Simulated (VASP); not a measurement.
## Si: relaxation of cell and atoms with PBE+D3(BJ)

Crystal: Si.

```
Si
1.0
     2.67719    0.00000    0.00000
    -1.33860    2.31852    0.00000
     0.00000    0.00000    8.70303
Si
4
Direct
  0.00000 0.00000 0.00000
  0.33333 0.66667 0.25000
  0.00000 0.00000 0.50000
  0.66667 0.33333 0.75000
```

This isn't the form of Si at room conditions, which is diamond.

* Program: VASP 6.6.1
* Task: relaxation of cell and atoms
* Functional: PBE
* Dispersion: D3(BJ)
* Potentials or basis: VASP PAW PBE potentials, release 64 (Si)
* Cutoff: 500 eV
* k mesh: 18 × 18 × 6
* Occupations: gaussian, width 0.1 eV
* Spin: no spin polarisation
* Dipole correction: no
* Further INCAR settings: ALGO = Normal; EDIFF = 1e-07; IBRION = 2; EDIFFG = -0.01; NSW = 80; ISIF = 3

```yaml
Relaxed_volume: 13.59 Å³/atom
Relaxed_cell: a = 2.661 Å, b = 2.661 Å, c = 8.864 Å, α = 90.00°, β = 90.00°, γ = 120.00°
Space_group_after_relaxing_to_0.1_Å: P6_3/mmc (No. 194)
Energy_gained_by_relaxing: 1.0 meV/atom
Ionic_steps: 9
Pressure_after_relaxing: 0.1 GPa
Dispersion_energy_per_atom: -0.457 eV
```

Step by step:
| step | energy change (eV) | largest force (eV/Å) | pressure (GPa) | volume (Å³) |
| --- | --- | --- | --- | --- |
| 1 | 0.0000 | 0.0000 | 0.71 | 54.02 |
| 2 | -0.0015 | 0.0000 | -0.16 | 54.49 |
| 3 | -0.0015 | 0.0000 | -0.20 | 54.52 |
| 4 | -0.0020 | 0.0000 | -0.16 | 54.49 |
| 5 | -0.0037 | 0.0000 | -0.02 | 54.39 |
| 6 | -0.0015 | 0.0000 | 0.46 | 54.19 |
| 7 | -0.0038 | 0.0000 | 0.18 | 54.31 |
| 8 | -0.0040 | 0.0000 | 0.08 | 54.35 |
| 9 | -0.0040 | 0.0000 | 0.09 | 54.34 |

Final structure:
```xyz
4
Lattice="2.6606 0.0000 0.0000 -1.3303 2.3042 0.0000 0.0000 0.0000 8.8644" Properties=species:S:1:pos:R:3 pbc="T T T"
Si    0.0000    0.0000    0.0000
Si    0.0000    1.5361    2.2161
Si    0.0000    0.0000    4.4322
Si    1.3303    0.7681    6.6483
```

Levels at points of the mesh, in eV from the Fermi level:
| k point | band 5 | band 6 | band 7 | band 8 | band 9 | band 10 | band 11 | band 12 |
| --- | --- | --- | --- | --- | --- | --- | --- | --- |
| (0.00, 0.00, 0.00) | -7.49 | 0.91 | 0.91 | 9.09 | 9.09 | 9.60 | 9.60 | 10.45 |
| (0.50, 0.00, 0.00) | -6.56 | -6.26 | -1.66 | -1.40 | -1.37 | -0.61 | 3.61 | 5.20 |
| (0.00, 0.00, 0.50) | -3.81 | -3.81 | 6.24 | 6.24 | 9.37 | 9.37 | 9.37 | 9.37 |
| (0.50, 0.00, 0.50) | -4.66 | -4.66 | -4.01 | -4.01 | 2.14 | 2.14 | 2.98 | 2.98 |

Run time: 4.8 min on 1 thread of Intel(R) Xeon(R) Platinum 8259CL CPU @ 2.50GHz (Skylake/Cascade Lake), on a shared host, peak memory 0.22 GiB.

Caveat: the highest band isn't always empty, so the run may have too few bands.

A closer look at the VASP input:

The output of the VASP run above holds a warning:

```
Your highest band is occupied at some k-points! Unless you are
performing a calculation for an insulator or semiconductor, without
unoccupied bands, you have included TOO FEW BANDS!! Please increase
the parameter NBANDS in file INCAR to ensure that the highest band
is unoccupied at all k-points. It is always recommended to include
a few unoccupied bands to accelerate the convergence of
molecular-dynamics runs (even for insulators or semiconductors),
since the presence of unoccupied bands improves wavefunction
prediction and helps to suppress 'band-crossings'.
```

With 12 bands the highest one wasn't always empty. A run without an empty band can't tell whether further states should be occupied, and if they should, its results are off.

The run was repeated with this line in the INCAR, all else as before:

```
NBANDS = 18
```

The warning no longer appears.

|  | first run | second run |
| --- | --- | --- |
| relaxed volume per atom (Å³) | 13.59 | 13.59 |
| relaxed length of the first cell vector (Å) | 2.661 | 2.661 |
| relaxed length of the third cell vector (Å) | 8.864 | 8.864 |

Here the values hardly move, which could only be known by checking.

Both runs used VASP 6.6.1, the later one in a build with local bug fixes. The second took 229 s on one core of an Intel Xeon 6975P-C, on a shared host.

The calculation was launched with:

```sh
cat potpaw_PBE.64/Si/POTCAR > POTCAR
mpirun -np 1 vasp_std > vasp.out
```
